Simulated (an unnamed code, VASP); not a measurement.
# VSe2: VASP beside the unnamed code

Wanted: the spread between two codes on one cell, functional and k mesh. The cell is taken from a series of runs on this material, whose earlier steps may have relaxed, scaled, displaced or heated it; both programs get it as it stands.

Program: the unnamed code. Level of theory: plane waves, with VASP 6.6.1 beside it; PBEsol. Results are calculated unless marked as measured.

### 1. Set-up

The cell holds 3 atoms: 1 V and 2 Se. Its edges and angles: a = 3.263 Å, b = 3.263 Å, c = 29.927 Å, α = 90.0°, β = 90.0°, γ = 120.0°. Vacuum lies along c.

### 2. The unnamed code: zone-centre phonons, PBEsol

The unnamed code runs on its default PAW (the set named soft_2) files.

Second derivatives magnify differences that forces hide, and they need a tight electronic threshold.

Contents of input.yaml:

```yaml
crystal:
  lattice:
    - [3.2634690974, 0.0, 0.0]
    - [-1.6317345487, 2.8262471428, 0.0]
    - [0.0, 0.0, 29.9272]
  atoms:
    - { symbol: V, position: [0.0, 0.0, 0.3341441899], spin: 0.38 }
    - { symbol: Se, position: [0.3333333333, 0.6666666667, 0.3868875202] }
    - { symbol: Se, position: [0.6666666667, 0.3333333333, 0.2814008596] }
  periodic: [true, true, false]
kpoints:
  mp_grid: { grid: [18, 18, 1] }
hamiltonian:
  xc: pbesol
scf:
  occupations: { method: gaussian, width: 0.15 }
output:
  eigenvalues: true
  populations: true
magnetization:
  spin_polarized: true
phonons:
  method: dfpt
```

Started as:

```
$ dft run input.yaml --threads 8 --pin off --max-ram 14336MiB --backend cpu --events-out ev --progress --plain --runs-dir out
```

Numbers of over 12 decimals in the logs are rounded to 6 here.

The log of the run:

```text
Warning: crystal.symmetry: narrowed to the stabiliser of the run's FFT grids — unitary ops 12 → 6. A phonons.method: dfpt run fills in the rows of the dynamical matrix that it does not solve by its symmetry operations, which is exact only for operations that map its FFT grids onto themselves: filled in by any other, the frequencies could depend on the order in which like atoms are typed, or, by more than the grids' own error, on where the crystal sits among the grids' points. Excluded: 6 operations. The run can therefore solve more perturbations, solve them on more k-points, or both, and cost more. [rest of the remark cut]
Engine: dft, aarch64-unknown-linux-gnu
Pseudopotentials: kind: paw
Pseudopotential: V, paw, valence charge 13, recommended cutoff 420 eV (normal), V.paw
Pseudopotential: Se, paw, valence charge 16, recommended cutoff 420 eV (normal), Se.paw
Functional definition: PBEsol
  exchange = pbesol_x
  correlation = pbesol_c
Crystal: 3 atoms, lattice volume = 276.030 Å³
Basis set: ecut = 420 eV, 5513 PW (Γ), exchange–correlation on 48×48×432 points (8 copies of the dense FFT grid, shifted against one another)
Bands: 28, of which v1, the nominal top of the filled ones, is band 23 counted from 1 (22 counted from 0)
Symmetry: 12 space group operations
Space group: P-3m1 (ITA 164), of the structure as read, at distance tolerance 6.5e-5 Å
Magnetic group: BNS 164.85 (UNI 1315), of the structure as read, at distance tolerance 6.5e-5 Å
k-points: 37 of 324
Non-local potential: V, projectors of the file, l = 0: 3, l = 1: 2, l = 2: 3, l = 3: 1
Non-local potential: Se, projectors of the file, l = 0: 2, l = 1: 2, l = 2: 3, l = 3: 1
PAW form: soft (Blöchl's): semilocal exchange-correlation on the pseudo side does not see the compensation charge
PAW frozen core: V, regenerated for the run's functional, and the local potential with it (the file was generated under x = pbe(κ = 0.804, μ = 0.219515), c = pbe(β = 0.066725))
PAW frozen core: Se, regenerated for the run's functional, and the local potential with it (the file was generated under x = pbe(κ = 0.804, μ = 0.219515), c = pbe(β = 0.066725))
PAW one-centre angular grid: V, 590 points (default); XC on 64 Gauss nodes
PAW one-centre angular grid: Se, 590 points (default); XC on 64 Gauss nodes
Initial density: superposition of atomic densities (neutral atoms: chi_scale 0, normalization atom)
Starting moments: Σ|m| = 0.38 μB on 1 of 3 sites
Initial wavefunctions: pseudopotential atomic-orbital guess
Functional: x = pbesol(κ = 0.804, μ = 0.123457), c = pbesol(β = 0.046)
SCF 1 converged in 11 iterations: F = -13735.824591 eV  dr2 = 1.59e-10
  greatest PAW one-centre occupation: 1.000 electrons in one spin orbital (limit 2), on the Se atom at site 2 (counted from 0), in its partial waves of l = 2
a single point of the input's cell can leave the moments in the input for a lower state (scf.lower_state_search): this run first made a single point of its cell. This run's own SCFs start from the density of the state that the single point found, with the moments in the input. The single point stayed on the moments in the input.
k-points: 91 of 324 (irreducible under 2 space group operations, time reversal used)
Initial density: read from a saved state, or passed on in memory by an earlier SCF of this step, an earlier step, the calling program or the single point that the run made first
Stability of the state it starts from, as read at its close in the collinear treatment: not read negative (Ritz values of 1 − χ₀K, real part plus size of imaginary part, from 0.43 to 0.47, by its mixing steps under the symmetry group of the SCF that read it); its run was given moments
Starting moments: Σ|m| = 0.38 μB on 1 of 3 sites; this step starts from the density that it was given
iter 1 solved again at ethr=4.16e-7 eV; its pass at ethr=3.10e-3 eV (dr2=1.87e-4 eV) is discarded
SCF iter   1: F=—  HF=-13735.824592 eV  |F-HF|=—  |Δ(HF+E_count)|=         —  Δρ=1.12e-6 (↑1.12e-6 ↓9.85e-7)  dr2=8.00e-9  dr2_m=1.48e-10  M=0.379 μB ∫|m|=0.483 μB  β_m=0.65  ethr=4.16e-7  ⟨swp⟩=6.2  Hψ=48073  notcnv=0
eigensolver tolerance schedule: the retry pair's looser diagonalisation over-reported the residual by 23423.59 of it (diagonalisation noise at an unbounded share of the residual, at the tolerance the schedule requests for it); recorded, not acted on — ethr = c·dr2/N_el stays at c = 1.0e-1
preconditioner: auto → LDOS  [metal: Δε(μ)=0.090 eV  Ē_g=7.869 eV  σ=0.150 eV  W_gap=0.32  n_scr=14 (ndim 8)  ℏωp=9.2 eV  f_vac=0.769  D(μ)=1.88/eV (n_scr^D=10)]
spin=Collinear: LDOS preconditioning applied to the charge; magnetization (m = ρ↑ − ρ↓) channel mixes plain (no charge-response kernel on spin).
SCF iter   2: F=—  HF=-13735.824591 eV  |F-HF|=—  |Δ(HF+E_count)|=   8.53e-7  Δρ=1.02e-6 (↑1.02e-6 ↓9.73e-7)  dr2=1.03e-8  dr2_m=3.64e-11  M=0.379 μB ∫|m|=0.483 μB  β_m=0.30  ethr=1.78e-11  ⟨swp⟩=6.0  Hψ=18598  notcnv=0
SCF iter   3: F=—  HF=-13735.824591 eV  |F-HF|=—  |Δ(HF+E_count)|=  7.71e-10  Δρ=4.78e-7 (↑4.48e-7 ↓4.78e-7)  dr2=1.83e-9  dr2_m=2.05e-11  M=0.379 μB ∫|m|=0.483 μB  β_m=0.65  ethr=1.78e-11  ⟨swp⟩=3.3  Hψ=10654  notcnv=0
SCF iter   4: F=—  HF=-13735.824591 eV  |F-HF|=—  |Δ(HF+E_count)|=  5.57e-10  Δρ=2.53e-7 (↑2.24e-7 ↓2.53e-7)  dr2=4.13e-10  dr2_m=7.91e-12  M=0.379 μB ∫|m|=0.483 μB  β_m=0.82  ethr=4.06e-12  ⟨swp⟩=3.0  Hψ=10548  notcnv=0
SCF iter   5: F=—  HF=-13735.824591 eV  |F-HF|=—  |Δ(HF+E_count)|=  6.55e-11  Δρ=7.48e-8 (↑7.48e-8 ↓7.46e-8)  dr2=3.67e-11  dr2_m=2.98e-13  M=0.379 μB ∫|m|=0.483 μB  β_m=0.71  ethr=1.00e-12  ⟨swp⟩=3.0  Hψ=10489  notcnv=0
SCF iter   6: F=—  HF=-13735.824591 eV  |F-HF|=—  |Δ(HF+E_count)|=  1.09e-11  Δρ=6.13e-8 (↑6.13e-8 ↓6.01e-8)  dr2=2.74e-11  dr2_m=1.60e-13  M=0.379 μB ∫|m|=0.483 μB  β_m=0.47  ethr=1.00e-12  ⟨swp⟩=1.3  Hψ=5159  notcnv=0
SCF iter   7: F=-13735.824591 eV  HF=-13735.824591 eV  |F-HF|=1.00e-10  |Δ(HF+E_count)|=  6.00e-11  Δρ=3.62e-8 (↑3.57e-8 ↓3.62e-8)  dr2=9.76e-12  dr2_m=7.71e-14  M=0.379 μB ∫|m|=0.483 μB  ethr=1.00e-12  ⟨swp⟩=11.0  Hψ=32595  notcnv=0
SCF 2 converged in 7 iterations: F = -13735.824591 eV  dr2 = 9.76e-12
DFPT response loops at Γ: preconditioner auto → none (partly filled bands, converged f_vac=0.769); β = 0.30; Broyden in place of MSR1
SCF converged after 7 iterations
Magnetization: 0.3786 μB (22.6893 up, 22.3107 down)
Absolute magnetization: 0.4817 μB (∫|ρ↑−ρ↓|, with the PAW one-centre terms)
Spin contamination: 0.0072 ħ² per cell (⟨S²⟩ above its minimum at these occupations)
Per-site moments (μB) at R_I (Å): [(0.348701, 1.013912), (-0.016144, 1.013912), (-0.016144, 1.013912)]
Free energy (F): -13735.824591 eV
Harris-Foulkes:  -13735.824591 eV  (|F-HF|=1.00e-10)
Internal energy: -13735.803493 eV  (E = F + TS)
E sigma→0 (E₀):  -13735.814042 eV
Entropy (-TS):   -0.021098 eV (-7.033 meV/atom)
Fermi energy:    -5.008755 eV
--- Per-component energies (eV) ---
  E_band       = -1628.163818
  E_kinetic    = 574.591889
  E_local      = -121907.194579  (includes V_loc(G=0)·N_el)
  E_nonlocal   = -1229.195510
  E_hartree    = 60528.655308
  E_xc         = -336.940341
  E_vxc        = -362.030063  (∫ρ·V_xc dr)
  E_paw        = -4822.022957  (= ΣΔE_a)
  E_vpaw       = 238.355171  (= ΣTr[D̂ρ^β])
  E_aug_tail   = -0.000933  (compensation charges beyond the density's cutoff)
  E_ewald      = 53454.137051
  E_core_change = 2.166580  (= ΣΔE_core)
  E_smearing   = -0.021098  (= −TS)
  E_closure    = 0.000000  (closes the sum)
  Σ components = -13735.824591   (vs F -13735.824591, Δ=0.00e0)
--- Band table (eV; the first three rows and the last of 182) ---
  k-point 0 ↑: bands = [... 19 lower, -7.2511, -5.2230, -5.2089, -5.2089, -3.8600, -3.8600, -1.4549, -1.4549, ... 1 higher]
  k-point 1 ↑: bands = [... 19 lower, -6.9264, -5.3797, -5.3009, -5.2258, -3.9669, -3.8089, -1.7173 (-1.7173°), -1.5076, ... 1 higher]
  k-point 2 ↑: bands = [... 19 lower, -6.6928, -5.9130, -5.5140, -5.2523, -4.1080, -3.7181, -2.2592, -1.6326, ... 1 higher]
  k-point 90 ↓: bands = [... 19 lower, -8.1036, -8.0303, -7.3182, -4.3339, -4.0455, -3.4946, -2.9234, -1.6506, ... 1 higher]
  ° read free of the cell's end (the report's vacuum.weakly_bound_levels)
--- Phonons (Γ-DFPT): 6 representative perturbations + reference, on 91 of 324 k-points (Σ response iterations 22) ---
  ASR residual: 4.093e-5 → 0.000e0 eV/Å²; symmetrization residual: 5.488e-5 eV/Å²
  The last average, over the group as it would stand without the narrowing to the FFT grids, took up to 9.464e-6 eV/Å² of the zone centre's force constants
  ASR residual per site (eV/Å²): 2.73e-5 4.09e-5 3.74e-5
  Γ frequencies (cm⁻¹): 0.00 0.00 0.00 144.55 144.55 212.41 212.41 212.68 367.34
  non-analytic LO–TO correction: not included (Born effective charges unavailable; polar crystals: no LO–TO splitting at Γ)
--- Löwdin populations: 3 sites ---
  site symbol       q [e]    m [muB]
     0      V     12.4295     0.4277
     1     Se     16.1834    -0.0269
     2     Se     16.1834    -0.0269
  spilling = 0.004527 (of n_electrons = 45.000000)
```

Run time: 1.9 min. Hardware: 8 threads of Arm Neoverse V2, shared host; peak memory 3.6 GiB.

In the SCF lines HF is the Harris–Foulkes energy and dr2 the Hartree energy of the density residual, in eV; the loop may stop once dr2 is under the threshold and the program's other checks hold. Hψ counts applications of the Hamiltonian.

[end of part 1 of 2]

[Lines on the potential files, build, host, timing and source positions are cut from VASP's logs without a mark.]

[Logs are printed without paths, hosts, clocks, repeated set-up lines and the standing remarks that a program may print on its own settings, such as how far it seeks lower states.]

[Hosts, paths, dates, database ids (printed as entryN), source tags and the programs' standing remarks are cut or masked in the printed files.]

[VASP runs that did not converge can be left out without a line of their own.]
